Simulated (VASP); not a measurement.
Wanted: the native input for a VASP 6.6.1 run.

```yaml
Task: single point
Functional: LDA
Potentials_or_basis: VASP PAW LDA potentials, release 64 (Fe)
Cutoff: 520 eV
k_mesh: 12 × 12 × 1
Occupations: methfessel-paxton, width 0.1 eV
Spin: collinear spin, ferromagnetic start
Starting_moments: "[2.5, 2.5, 2.5, 2.5, 2.5, 2.5, 2.5, 2.5, 2.5, 2.5, 2.5, 2.5, 2.5, 2.5] μB"
Dipole_correction: yes
Further_INCAR_settings: ALGO = Normal; EDIFF = 1e-06; NBANDS = 73
```

The structure of Fe lies in POSCAR:

```
Fe
1.0
    4.0587929240      0.0000000000      0.0000000000
   -2.0293964620      3.5150177809      0.0000000000
    0.0000000000      0.0000000000     26.7704692717
Fe
14
Direct
    0.6666666667      0.3333333333      0.3172301817
    0.0000000000      0.0000000000      0.3433284714
    0.3333333333      0.6666666667      0.3662142593
    0.6666666667      0.3333333333      0.3994150068
    0.0000000000      0.0000000000      0.4280245536
    0.3333333333      0.6666666667      0.4563585207
    0.6666666667      0.3333333333      0.4845259038
    0.0000000000      0.0000000000      0.5154740962
    0.3333333333      0.6666666667      0.5436414783
    0.6666666667      0.3333333333      0.5719754424
    0.0000000000      0.0000000000      0.6005849888
    0.3333333333      0.6666666667      0.6337857351
    0.6666666667      0.3333333333      0.6566715212
    0.0000000000      0.0000000000      0.6827698127
```

The input as run:

INCAR

```
PREC = Accurate
ENCUT = 520
EDIFF = 1E-6
ISMEAR = 1
SIGMA = 0.1
LREAL = F
LASPH = T
NELM = 150
ALGO = Normal
ISIF = 2
LWAVE = F
LCHARG = T
ISPIN = 2
MAGMOM = 2.5 2.5 2.5 2.5 2.5 2.5 2.5 2.5 2.5 2.5 2.5 2.5 2.5 2.5
LORBIT = 11
LMAXMIX = 4
LDIPOL = T
IDIPOL = 3
DIPOL = 0.5 0.5 0.500
LVHAR = T
LVACPOTAV = T
NBANDS = 73
KPAR = 4
```

KPOINTS

```
Automatic mesh
0
Gamma
  12 12 1
```

Potentials or basis: VASP PAW LDA potentials, release 64 (Fe).

Run with:

```bash
$ cat potpaw_LDA.64/Fe/POTCAR > POTCAR
$ mpirun -np 4 vasp_std > vasp.out
```

It gave:

- Largest force: 0.352 eV/Å
- Net moment: 30.80 μB per cell
- Site moments: Fe +2.62, +2.08, +2.30, +1.99, +2.09, +2.02, +1.95 (equal values listed once) μB
- Valence electrons inside the program's atomic spheres: Fe 7.07, 7.30, 7.23, 7.40, 7.36, 7.32, 7.35 (equal values listed once)

Caveat: the highest band isn't always empty, so the run may have too few bands.

Wall time 26 min on 4 MPI ranks on Intel(R) Xeon(R) Platinum 8259CL CPU @ 2.50GHz (Skylake/Cascade Lake), on a shared host, peak memory 0.84 GiB a rank.

Follow-up:

There is a warning in the output of the VASP run above:

```
Your highest band is occupied at some k-points! Unless you are
performing a calculation for an insulator or semiconductor, without
unoccupied bands, you have included TOO FEW BANDS!! Please increase
the parameter NBANDS in file INCAR to ensure that the highest band
is unoccupied at all k-points. It is always recommended to include
a few unoccupied bands to accelerate the convergence of
molecular-dynamics runs (even for insulators or semiconductors),
since the presence of unoccupied bands improves wavefunction
prediction and helps to suppress 'band-crossings'.
```

With 73 bands the highest one wasn't always empty. A run without an empty band can't tell whether further states should be occupied, and if they should, its results are off.

The run was repeated with this line in the INCAR, and nothing else changed:

```
NBANDS = 103
```

The warning no longer appears.

|  | first run | second run |
| --- | --- | --- |
| size of the cell's net moment (μB) | 30.80 | 30.78 |
| largest force on an atom (eV/Å) | 0.352 | 0.352 |

Here the values hardly move, which could only be known by checking.

Both runs used VASP 6.6.1, the later one in a build with local bug fixes. The second took 3.1 h on one core of an Intel Xeon Platinum 8375C, on a shared host.
